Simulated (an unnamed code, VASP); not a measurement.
# SiTe2: VASP beside the unnamed code, part 2 of 2

Wanted: the spread between two codes on one cell, functional and k mesh. The cell is taken from a series of runs on this material, whose earlier steps may have relaxed, scaled, displaced or heated it; both programs get it as it stands.

VASP 6.6.1 and the unnamed code.

So far: Starting point; the unnamed code: zone-centre phonons, PBE.

## Step 3: VASP: zone-centre phonons, PBE

Level of this step: PBE; plane waves and PAW (Si, Te) (VASP).

The same cell, functional, mesh and smearing now go to VASP, with its own data sets.

Lines of VASP's logs that name or quote its potential files are left out.

Input file INCAR:

```
SYSTEM = SiTe2
PREC = Accurate
ENCUT = 500
EDIFF = 1E-08
NELM = 120
ISMEAR = 1
SIGMA = 0.2
LREAL = .FALSE.
ALGO = Normal
GGA = PE
NBANDS = 14
LORBIT = 11
LWAVE = .FALSE.
LCHARG = .FALSE.
ISIF = 2
LDIPOL = .TRUE.
IDIPOL = 3
DIPOL = 0.5 0.5 0.323
LVHAR = .TRUE.
IBRION = 8
LASPH = .TRUE.
GGA_COMPAT = .FALSE.
NELMDL = -8
KPAR = 2
```

Input file POSCAR:

```
SiTe2
1.0
    3.5064804152      0.0000000000      0.0000000000
   -1.7532402076      3.0367011174      0.0000000000
    0.0000000000      0.0000000000     31.0000000000
Si Te
1 2
Direct
    0.3333333333      0.6666666667      0.3225806452
    0.6666666667      0.3333333333      0.3849085321
    0.6666666667      0.3333333333      0.2602527583
```

Input file KPOINTS:

```
Automatic mesh
0
Gamma
15 15 1
0 0 0
```

Potentials, in the order of the species: Si and Te (PBE family, release 64).

On the command line:

```console
$ mpirun -np 2 vasp_std
```

Numbers of over 12 decimals in the logs are rounded to 6 here.

The program printed:

```text
[banner, memory and clock lines left out]
running    2 mpi-ranks, on    1 nodes
 distrk:  each k-point on    1 cores,    2 groups
 distr:  one band on    1 cores,    1 groups

 POSCAR found type information on POSCAR SiTe
 POSCAR found :  2 types and       3 ions
 LDA part: xc-table for (Slater+PW92), standard interpolation
 POSCAR, INCAR and KPOINTS ok, starting setup
 FFT: planning ... GRIDC
 FFT: planning ... GRID_SOFT
 FFT: planning ... GRID
 WAVECAR not read
 entering main loop
       N       E                     dE             d eps       ncg     rms          rms(c)
DAV:   1     0.102888040043E+03    0.10289E+03   -0.44493E+03   756   0.750E+02
DAV:   2    -0.104981462213E+01   -0.10394E+03   -0.95984E+02  1232   0.124E+02
DAV:   3    -0.106312468023E+02   -0.95814E+01   -0.94079E+01   992   0.469E+01
DAV:   4    -0.109077004053E+02   -0.27645E+00   -0.27603E+00  1048   0.977E+00
DAV:   5    -0.109156994953E+02   -0.79991E-02   -0.79990E-02  1196   0.181E+00
DAV:   6    -0.109158079675E+02   -0.10847E-03   -0.10847E-03  1074   0.169E-01
DAV:   7    -0.109158127147E+02   -0.47472E-05   -0.47473E-05  1236   0.333E-02
DAV:   8    -0.109158128323E+02   -0.11757E-06   -0.11740E-06  1076   0.379E-03    0.921E+00
DAV:   9    -0.108150797605E+02    0.10073E+00   -0.14832E-01   942   0.278E+00    0.507E+00
DAV:  10    -0.108035951410E+02    0.11485E-01   -0.44387E-02  1038   0.118E+00    0.851E-01
DAV:  11    -0.108028681666E+02    0.72697E-03   -0.27030E-03  1088   0.321E-01    0.270E-01
DAV:  12    -0.108021671800E+02    0.70099E-03   -0.64875E-04   996   0.140E-01    0.878E-02
DAV:  13    -0.108021301680E+02    0.37012E-04   -0.48166E-05  1062   0.491E-02    0.200E-02
DAV:  14    -0.108020929154E+02    0.37253E-04   -0.10204E-04   990   0.431E-02    0.272E-02
[...]
DAV:  21    -0.108024725220E+02   -0.78192E-05   -0.16655E-07   900   0.113E-03    0.248E-04
DAV:  22    -0.108024746275E+02   -0.21055E-05   -0.52396E-08   982   0.678E-04    0.219E-04
DAV:  23    -0.108024773537E+02   -0.27262E-05   -0.60405E-08   900   0.623E-04    0.310E-04
DAV:  24    -0.108024780094E+02   -0.65574E-06   -0.57732E-09   794   0.233E-04    0.534E-05
DAV:  25    -0.108024783517E+02   -0.34228E-06   -0.14376E-09   682   0.135E-04    0.107E-04
DAV:  26    -0.108024784495E+02   -0.97793E-07    0.13879E-10   700   0.626E-05    0.505E-05
DAV:  27    -0.108024784899E+02   -0.40467E-07    0.39641E-10   616   0.398E-05    0.130E-05
DAV:  28    -0.108024784937E+02   -0.37281E-08    0.53729E-10   696   0.144E-05
   1 F= -.10802478E+02 E0= -.10802593E+02  d E =0.342360E-03
 Linear response reoptimize wavefunctions to high precision
DAV:   1    -0.108024784964E+02   -0.26894E-08    0.55398E-10   568   0.103E-05
DAV:   2    -0.108024784963E+02    0.93678E-10    0.55474E-10   744   0.401E-06
 Linear response DOF=           4
 Linear response progress:
  Degree of freedom:   1/  4
       N       E                     dE             d eps       ncg     rms          rms(c)
RMM:   1    -0.156770367307E-01   -0.15677E-01    0.39606E-03  7219   0.711E-01
RMM:   2    -0.142567114187E-01    0.14203E-02   -0.90278E-04  5031   0.167E-01    0.616E-02
RMM:   3    -0.142430727288E-01    0.13639E-04   -0.36631E-05  5054   0.382E-02    0.351E-02
RMM:   4    -0.142502996912E-01   -0.72270E-05   -0.12883E-05  5195   0.227E-02    0.408E-03
RMM:   5    -0.142459671725E-01    0.43325E-05   -0.67468E-07  5488   0.572E-03    0.161E-03
RMM:   6    -0.142419324358E-01    0.40347E-05   -0.64504E-08  5503   0.141E-03    0.457E-04
RMM:   7    -0.142422456764E-01   -0.31324E-06   -0.28092E-09  5558   0.467E-04    0.118E-04
RMM:   8    -0.142427357203E-01   -0.49004E-06    0.11534E-08  5660   0.159E-04    0.255E-05
RMM:   9    -0.142426257423E-01    0.10998E-06    0.10839E-08  5732   0.526E-05    0.951E-06
RMM:  10    -0.142425948010E-01    0.30941E-07    0.20626E-09  5840   0.158E-05    0.243E-06
RMM:  11    -0.142425990836E-01   -0.42827E-08   -0.10146E-09  5540   0.740E-06    0.535E-07
 first order change of Fermi-energy   0.18467E-04
 force on displaced ion       1 direction 1 :  -2.333   0.000   0.000
 Linear response progress:
  Degree of freedom:   2/  4
       N       E                     dE             d eps       ncg     rms          rms(c)
RMM:   1    -0.381722908311E-01   -0.38172E-01    0.38103E-02  1830   0.987E-01
RMM:   2    -0.360804506582E-01    0.20918E-02   -0.25441E-03  1286   0.276E-01    0.250E-01
RMM:   3    -0.412779541723E-01   -0.51975E-02   -0.73253E-03  1528   0.244E-01    0.366E-01
RMM:   4    -0.306401196800E-01    0.10638E-01   -0.23035E-03  1428   0.147E-01    0.797E-02
RMM:   5    -0.306923988482E-01   -0.52279E-04   -0.34819E-04  1287   0.686E-02    0.265E-02
RMM:   6    -0.306960689248E-01   -0.36701E-05   -0.11173E-05  1301   0.175E-02    0.142E-02
RMM:   7    -0.307372073656E-01   -0.41138E-04   -0.75123E-06  1384   0.109E-02    0.294E-03
RMM:   8    -0.307385632073E-01   -0.13558E-05   -0.36141E-07  1341   0.277E-03    0.180E-03
RMM:   9    -0.307538476876E-01   -0.15284E-04   -0.85540E-07  1367   0.286E-03    0.969E-04
RMM:  10    -0.307619454535E-01   -0.80978E-05   -0.65665E-07  1337   0.207E-03    0.518E-04
RMM:  11    -0.307668907734E-01   -0.49453E-05   -0.26424E-07  1387   0.152E-03    0.287E-04
RMM:  12    -0.307698036057E-01   -0.29128E-05   -0.24741E-08  1421   0.144E-03    0.185E-04
RMM:  13    -0.307690501118E-01    0.75349E-06    0.60500E-07  1454   0.516E-04    0.128E-04
RMM:  14    -0.307686346517E-01    0.41546E-06    0.12236E-07  1434   0.322E-04    0.626E-05
RMM:  15    -0.307679666017E-01    0.66805E-06    0.13163E-07  1459   0.253E-04    0.463E-05
RMM:  16    -0.307674384053E-01    0.52820E-06    0.15185E-07  1449   0.108E-04    0.254E-05
RMM:  17    -0.307672246576E-01    0.21375E-06    0.49942E-08  1423   0.342E-05    0.105E-05
RMM:  18    -0.307671196032E-01    0.10505E-06    0.17577E-09  1420   0.240E-05    0.256E-06
RMM:  19    -0.307671158027E-01    0.38005E-08    0.95126E-09  1311   0.120E-05    0.993E-07
 first order change of Fermi-energy  -0.17440E-01
 force on displaced ion       1 direction 3 :   0.000  -0.000   1.144
 Linear response progress:
  Degree of freedom:   3/  4
       N       E                     dE             d eps       ncg     rms          rms(c)
RMM:   1    -0.367476819851E-01   -0.36748E-01    0.22857E-02  7437   0.953E-01
RMM:   2    -0.361591265046E-01    0.58856E-03   -0.15080E-03  5150   0.246E-01    0.414E-02
RMM:   3    -0.361518396418E-01    0.72869E-05   -0.80201E-05  5149   0.548E-02    0.320E-02
RMM:   4    -0.361358400133E-01    0.16000E-04   -0.68679E-06  5482   0.168E-02    0.199E-02
RMM:   5    -0.361210218645E-01    0.14818E-04   -0.26704E-06  5287   0.111E-02    0.179E-03
RMM:   6    -0.361176078285E-01    0.34140E-05   -0.22400E-07  5690   0.263E-03    0.889E-04
RMM:   7    -0.361153325082E-01    0.22753E-05   -0.17996E-07  5580   0.711E-04    0.314E-04
RMM:   8    -0.361150712513E-01    0.26126E-06   -0.67429E-08  5628   0.240E-04    0.172E-04
RMM:   9    -0.361151419343E-01   -0.70683E-07   -0.39126E-08  5718   0.932E-05    0.595E-05
RMM:  10    -0.361152724446E-01   -0.13051E-06    0.71057E-10  5875   0.391E-05    0.915E-06
RMM:  11    -0.361152780885E-01   -0.56438E-08    0.12014E-08  5866   0.137E-05    0.243E-06
 first order change of Fermi-energy   0.14639E-04
 force on displaced ion       2 direction 1 :  -1.557  -0.001  -0.000
 Linear response progress:
  Degree of freedom:   4/  4
       N       E                     dE             d eps       ncg     rms          rms(c)
RMM:   1    -0.928362314086E-01   -0.92836E-01    0.28778E-01  2183   0.167E+00
RMM:   2    -0.889009185936E-01    0.39353E-02   -0.45752E-03  1314   0.581E-01    0.336E-01
RMM:   3    -0.101465569865E+00   -0.12565E-01   -0.16630E-02  1533   0.383E-01    0.518E-01
RMM:   4    -0.779280259301E-01    0.23538E-01   -0.48143E-03  1492   0.221E-01    0.679E-02
RMM:   5    -0.778527592053E-01    0.75267E-04   -0.29035E-04  1326   0.668E-02    0.230E-02
RMM:   6    -0.779153831583E-01   -0.62624E-04   -0.98168E-06  1331   0.175E-02    0.162E-02
RMM:   7    -0.780373708418E-01   -0.12199E-03   -0.94061E-06  1380   0.126E-02    0.278E-03
RMM:   8    -0.780592628243E-01   -0.21892E-04   -0.51306E-07  1392   0.316E-03    0.215E-03
RMM:   9    -0.781292102715E-01   -0.69947E-04   -0.19537E-06  1312   0.471E-03    0.997E-04
RMM:  10    -0.781386489022E-01   -0.94386E-05    0.69237E-08  1377   0.133E-03    0.751E-04
RMM:  11    -0.781681864707E-01   -0.29538E-04   -0.11722E-06  1337   0.298E-03    0.373E-04
RMM:  12    -0.781682992279E-01   -0.11276E-06    0.66272E-07  1434   0.548E-04    0.282E-04
RMM:  13    -0.781706891042E-01   -0.23899E-05    0.18950E-07  1440   0.103E-03    0.149E-04
RMM:  14    -0.781724038093E-01   -0.17147E-05    0.59765E-07  1417   0.503E-04    0.111E-04
[...]
RMM:  19    -0.781682643278E-01    0.15123E-06   -0.78866E-08  1437   0.340E-05    0.825E-06
RMM:  20    -0.781681535081E-01    0.11082E-06   -0.76463E-09  1444   0.147E-05    0.733E-06
RMM:  21    -0.781681274793E-01    0.26029E-07    0.40907E-09  1397   0.125E-05    0.274E-06
RMM:  22    -0.781681573027E-01   -0.29823E-07    0.20786E-09  1302   0.663E-06    0.207E-06
RMM:  23    -0.781682169468E-01   -0.59644E-07   -0.20540E-09  1246   0.426E-06    0.127E-06
RMM:  24    -0.781682553032E-01   -0.38356E-07    0.43582E-10  1062   0.269E-06    0.107E-06
RMM:  25    -0.781682834166E-01   -0.28113E-07   -0.99598E-10  1103   0.263E-06    0.629E-07
RMM:  26    -0.781682900480E-01   -0.66314E-08   -0.35124E-10   869   0.182E-06    0.497E-07
 first order change of Fermi-energy   0.85058E+00
 force on displaced ion       2 direction 3 :  -0.000  -0.000  -7.703
 Linear response finished
```

Parts of OUTCAR (step 3):

```text
ion  position               nearest neighbor table
   1  0.333  0.667  0.323-   2 2.80   3 2.80   2 2.80   3 2.80   2 2.80   3 2.80
   2  0.667  0.333  0.385-   1 2.80   1 2.80   1 2.80
   3  0.667  0.333  0.260-   1 2.80   1 2.80   1 2.80

  LATTYP: Found a hexagonal cell.
 ALAT       =     3.5064804152
 C/A-ratio  =     8.8407737473

 Subroutine GETGRP returns: Found 12 space group operations
 (whereof  6 operations were pure point group operations)

The static configuration has the point symmetry C_3v.
 The point group associated with its full space group is D_3h.

 Found     27 irreducible k-points:

   k-points           NKPTS =     27   k-points in BZ     NKDIM =     27   number of bands    NBANDS=     14

   dimension x,y,z NGX =    28 NGY =   28 NGZ =  240
   dimension x,y,z NGXF=    56 NGYF=   56 NGZF=  480

   ENCUT  =  500.0 eV  36.75 Ry    6.06 a.u.   6.39  6.39 56.52*2*pi/ulx,y,z

   NELECT =      16.0000    total number of electrons

 k-points in reciprocal lattice and weights: Automatic mesh
   0.00000000  0.00000000  0.00000000       0.004
   0.06666667  0.00000000  0.00000000       0.027
   0.13333333  0.00000000  0.00000000       0.027
   0.20000000  0.00000000  0.00000000       0.027
   0.26666667  0.00000000  0.00000000       0.027
   0.33333333 -0.00000000  0.00000000       0.027
   0.40000000  0.00000000  0.00000000       0.027
   0.46666667  0.00000000  0.00000000       0.027
   0.06666667  0.06666667  0.00000000       0.027
[...]
0.33333333  0.26666667  0.00000000       0.053
   0.33333333  0.33333333  0.00000000       0.009

 dipolmoment           0.000000      0.000000     -0.000000 electrons x Angstroem

 average (electrostatic) potential at core
       1 -91.7897       2 -96.4703       3 -96.4703

  Total        1.0444639      1.0444639      0.0258658      0.0000000     -0.0000000      0.0000000
  in kB        5.0695436      5.0695436      0.1255458      0.0000000     -0.0000000      0.0000000
  external PRESSURE =       3.4215443 kB  Pullay stress =       0.0000000 kB

  energy-cutoff  :      500.00
  volume of cell :      330.09
      direct lattice vectors                 reciprocal lattice vectors
     3.506480415  0.000000000  0.000000000     0.285186250  0.164652358  0.000000000
    -1.753240208  3.036701117  0.000000000     0.000000000  0.329304716  0.000000000
     0.000000000  0.000000000 31.000000000     0.000000000  0.000000000  0.032258065

 POSITION                                       TOTAL-FORCE (eV/Angst)
 -----------------------------------------------------------------------------------
     -0.00000      2.02447     10.00000         0.000000      0.000000     -0.000000
      1.75324      1.01223     11.93216        -0.000000      0.000000      0.007868
      1.75324      1.01223      8.06784        -0.000000      0.000000     -0.007868
 -----------------------------------------------------------------------------------
    total drift:                                0.000000     -0.000000      0.000000

 Eigenvectors and eigenvalues of the dynamical matrix
 ----------------------------------------------------

   1 f  =    5.255987 THz    33.024342 2PiTHz  175.320864 cm-1    21.737007 meV
             X         Y         Z           dx          dy          dz
     -0.000000  2.024467 10.000000    -0.000000    0.000000    0.496260
      1.753240  1.012234 11.932164     0.000000    0.000000   -0.613892
      1.753240  1.012234  8.067836    -0.000000    0.000000   -0.613892

   2 f  =    4.747035 THz    29.826504 2PiTHz  158.344060 cm-1    19.632152 meV
             X         Y         Z           dx          dy          dz
     -0.000000  2.024467 10.000000     0.949167   -0.000004   -0.000000
      1.753240  1.012234 11.932164    -0.222578    0.000001   -0.000000
      1.753240  1.012234  8.067836    -0.222578    0.000001   -0.000000

   3 f  =    4.747035 THz    29.826504 2PiTHz  158.344060 cm-1    19.632152 meV
             X         Y         Z           dx          dy          dz
     -0.000000  2.024467 10.000000     0.000004    0.949167   -0.000000
      1.753240  1.012234 11.932164    -0.000001   -0.222578   -0.000000
      1.753240  1.012234  8.067836    -0.000001   -0.222578    0.000000

   4 f  =    3.762948 THz    23.643300 2PiTHz  125.518439 cm-1    15.562296 meV
             X         Y         Z           dx          dy          dz
     -0.000000  2.024467 10.000000     0.000000    0.000000   -0.000000
      1.753240  1.012234 11.932164    -0.000000   -0.000000    0.707107
      1.753240  1.012234  8.067836     0.000000   -0.000000   -0.707107

   5 f  =    1.931684 THz    12.137130 2PiTHz   64.434050 cm-1     7.988800 meV
             X         Y         Z           dx          dy          dz
     -0.000000  2.024467 10.000000     0.000000   -0.000000   -0.000000
      1.753240  1.012234 11.932164     0.707107   -0.000024   -0.000000
      1.753240  1.012234  8.067836    -0.707107    0.000024   -0.000000

   6 f  =    1.931684 THz    12.137130 2PiTHz   64.434050 cm-1     7.988800 meV
             X         Y         Z           dx          dy          dz
     -0.000000  2.024467 10.000000     0.000000    0.000000    0.000000
      1.753240  1.012234 11.932164    -0.000024   -0.707107    0.000000
      1.753240  1.012234  8.067836     0.000024    0.707107   -0.000000

   7 f/i=    0.000464 THz     0.002918 2PiTHz    0.015491 cm-1     0.001921 meV
             X         Y         Z           dx          dy          dz
     -0.000000  2.024467 10.000000    -0.253634    0.186418   -0.000000
      1.753240  1.012234 11.932164    -0.540801    0.397484   -0.000000
      1.753240  1.012234  8.067836    -0.540801    0.397484   -0.000000

   8 f/i=    0.000464 THz     0.002918 2PiTHz    0.015491 cm-1     0.001921 meV
             X         Y         Z           dx          dy          dz
     -0.000000  2.024467 10.000000    -0.186418   -0.253634   -0.000000
      1.753240  1.012234 11.932164    -0.397484   -0.540801   -0.000000
      1.753240  1.012234  8.067836    -0.397484   -0.540801   -0.000000

   9 f/i=    4.715007 THz    29.625263 2PiTHz  157.275707 cm-1    19.499694 meV
             X         Y         Z           dx          dy          dz
     -0.000000  2.024467 10.000000    -0.000000    0.000000   -0.868174
      1.753240  1.012234 11.932164     0.000000   -0.000000   -0.350909
      1.753240  1.012234  8.067836     0.000000   -0.000000   -0.350909

 ELASTIC MODULI CONTR FROM IONIC RELAXATION (kBar)
 Direction    XX          YY          ZZ          XY          YZ          ZX
 --------------------------------------------------------------------------------
 XX         -39.2246      8.8435    -64.1386     -0.0000     -0.0000     -0.0000
 YY           8.8435    -39.2246    -64.1386     -0.0000     -0.0000     -0.0000
 ZZ         -64.1386    -64.1386   -270.8110     -0.0000     -0.0000     -0.0000
 XY          -0.0000     -0.0000     -0.0000    -24.0340     -0.0000     -0.0000
 YZ          -0.0000      0.0000     -0.0000     -0.0000    -18.3099      0.0000
 ZX          -0.0000     -0.0000     -0.0000     -0.0000      0.0000   -101.4135
 --------------------------------------------------------------------------------

 vacuum level on the upper side and lower side of the slab         2.761         2.761
```

Energies printed during the response cycles are not total energies of the cell.

## Step 4: Comparison

Known differences besides the potentials themselves: the unnamed code cuts the interaction across the vacuum, VASP repeats the sheet with a dipole correction (LDIPOL); the data sets hold 36 valence electrons in the unnamed code (on its PAW soft_1 files) and 16 in VASP; the cutoff is 420 eV in the unnamed code and 500 eV in VASP. Total energies have different zeros and are not compared.

The two programs side by side:

```
                              quantity  unnamed   VASP  difference
frequency 1 of the sorted lists (cm⁻¹)     0.0  -157.3      +157.3
```

That frequency is where the two lists differ most. Here are all the zone-centre modes by rising frequency (cm⁻¹; imaginary ones negative). Three are rigid translations and should lie at zero:

```csv
program,modes
unnamed code,"0.0, 0.0, 0.0, 63.5, 63.5, 125.8, 157.5, 157.5, 182.0"
VASP,"-157.3, 0.0, 0.0, 64.4, 64.4, 125.5, 158.3, 158.3, 175.3"
```

Not compared: the zone-centre modes one by one (VASP has an acoustic mode far from zero). Where the cell holds vacuum, a pressure given here is an average over it and none of the material.

## Step 5: Summary of results

```
difference in frequency 1 of the sorted lists (zone-centre phonons, PBE) : 157 cm⁻¹
```

In words: The difference in frequency 1 of the sorted lists is 157 cm⁻¹ (zone-centre phonons, PBE). The data sets hold unlike numbers of valence electrons (36 in the unnamed code and 16 in VASP), so part of the differences may come from the potentials. What causes the difference of the zone-centre phonons, PBE pair stays open here. How closely two codes agree says nothing of how well the functional describes the real material.

## Correction: the dipole correction in a response run

The input of VASP's phonon run in step 3 combines linear response (IBRION = 8) with the dipole correction (LDIPOL). VASP doesn't warn of that, but in this version the combination can spoil the modes that move atoms along the normal. The modes show it: a free slab can be moved in any direction at no cost, so three of them must be zero, yet only two lie within 10 cm⁻¹ of zero.

The rerun leaves the dipole correction out. Changes to INCAR:

```diff
-LDIPOL = .TRUE.
-IDIPOL = 3
-DIPOL = 0.5 0.5 0.323
-LVHAR = .TRUE.
-KPAR = 2
+KPAR = 8
```

KPAR shares the k points among the ranks. Before and after:

| run | LDIPOL |
| --- | --- |
| first run | on |
| rerun | off |
| finite displacements | on |

The modes in cm⁻¹, with imaginary ones negative and each column sorted, so that a row need not be the same vibration throughout:

| no. | first run | rerun | finite displacements | unnamed code, unchanged |
| --- | --- | --- | --- | --- |
| 1 | -157.3 | 0.0 | -0.1 | 0.0 |
| 2 | 0.0 | 0.0 | 0.0 | 0.0 |
| 3 | 0.0 | 0.0 | 0.0 | 0.0 |
| 4 | 64.4 | 64.4 | 63.7 | 63.5 |
| 5 | 64.4 | 64.4 | 63.7 | 63.5 |
| 6 | 125.5 | 125.5 | 125.4 | 125.8 |
| 7 | 158.3 | 158.3 | 158.4 | 157.5 |
| 8 | 158.3 | 158.3 | 158.4 | 157.5 |
| 9 | 175.3 | 183.8 | 184.0 | 182.0 |

Finite displacements (IBRION = 6) are an independent check, and do work with the dipole correction. Row by row, the rerun and that check differ by at most 0.7 cm⁻¹. The first run was on 2 MPI ranks of AMD EPYC 7R43 (Zen 3), shared host. The new runs used another build of VASP 6.6.1, on 8 MPI ranks of AMD EPYC (Zen 3) in a virtual machine, shared host.

Row by row, the first run and the rerun differ most at no. 1 (-157.3 against 0.0 cm⁻¹) and no. 9 (175.3 against 183.8 cm⁻¹). Row by row, the rerun and the unnamed code differ by at most 1.8 cm⁻¹. These values supersede the first ones. Other numbers and conclusions above still rest on the first settings, and may be off too.

[Lines on the potential files, build, host, timing and source positions are cut from VASP's logs without a mark.]

[Logs are printed without paths, hosts, clocks, repeated set-up lines and the standing remarks that a program may print on its own settings, such as how far it seeks lower states.]

[Hosts, paths, dates, database ids (printed as entryN), source tags and the programs' standing remarks are cut or masked in the printed files.]

[VASP runs that did not converge can be left out without a line of their own.]
